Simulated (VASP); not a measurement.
Wanted: the native input for a VASP 6.6.1 run.

- Task: relaxation of cell and atoms
- Functional: LDA
- Potentials or basis: VASP PAW LDA potentials, release 64 (Mg_sv)
- Cutoff: 600 eV
- k mesh: 12 × 12 × 12
- Occupations: fermi-dirac, width 0.1 eV
- Spin: no spin polarisation
- Dipole correction: no
- Further INCAR settings: ALGO = Normal; EDIFF = 1e-07; IBRION = 2; EDIFFG = -0.01; NSW = 80; ISIF = 3

The structure of Mg lies in POSCAR:

```
Mg
1.0
   -1.7976546712      1.7976546712      1.7976546712
    1.7976546712     -1.7976546712      1.7976546712
    1.7976546712      1.7976546712     -1.7976546712
Mg
1
Direct
    0.0000000000      0.0000000000      0.0000000000
```

These files were run (other wordings do the same):

INCAR

```
  PREC = Accurate
  ENCUT = 600
  EDIFF = 1E-7
  ISMEAR = -1
  SIGMA = 0.1
  LREAL = F
  LASPH = T
  NELM = 120
  ALGO = Normal
  ISIF = 3
  LWAVE = F
  LCHARG = F
  GGA = CA
  IBRION = 2
  NSW = 80
  EDIFFG = -0.01
  GGA_COMPAT = F
  NELMIN = 4
```

KPOINTS

```
regular mesh
0
Gamma
  12 12 12
```

Potentials or basis: VASP PAW LDA potentials, release 64 (Mg_sv).

Command:

```sh
$ cat potpaw_LDA.64/Mg_sv/POTCAR > POTCAR
$ mpirun -np 1 vasp_std > vasp.out
```

Results of the run:

```
Relaxed volume                         : 21.33 Å³/atom
Relaxed cell                           : a = 3.026 Å, b = 3.026 Å, c = 3.026 Å, α = 109.47°, β = 109.47°, γ = 109.47°
Space group after relaxing (to 0.05 Å) : Im-3m (No. 229)
Energy gained by relaxing              : 18.0 meV/atom
Ionic steps                            : 3
Pressure after relaxing                : 0.0 GPa
Band gap on the k mesh                 : zero (band 5 reaches 6.65 eV, above the bottom of band 6 at 1.70 eV)
```

Caveat: the cutoff is under 1.25 times the usual one of these potentials, so pressure, stress and relaxed cells hold a basis-set (Pulay) error.

Run time: 21 s on 1 thread of Intel(R) Xeon(R) 6975P-C (Granite Rapids), with other jobs on the host, peak memory 0.15 GiB.

Follow-up:

There is a fault in the input of the VASP run above. ENCUT = 600 eV leaves little margin over the default cutoff (ENMAX) of the Mg_sv potential. An incomplete basis shows most in the stress, where it acts as a false pressure (Pulay stress), and so also in a relaxed cell. The usual choice for stresses is about 1.3 times the largest ENMAX.

So the calculation was run again with this line in the INCAR, all else as before:

```
ENCUT = 650
```

|  | first run | second run |
| --- | --- | --- |
| relaxed volume per atom (Å³) | 21.33 | 21.22 |
| relaxed length of the first cell vector (Å) | 3.026 | 3.021 |

Here the values hardly move, which could only be known by checking.

Both runs used VASP 6.6.1, the later one in a build with local bug fixes that don't change this comparison. The second took 16 s on one core of an Intel Xeon 6975P-C, on a shared host.
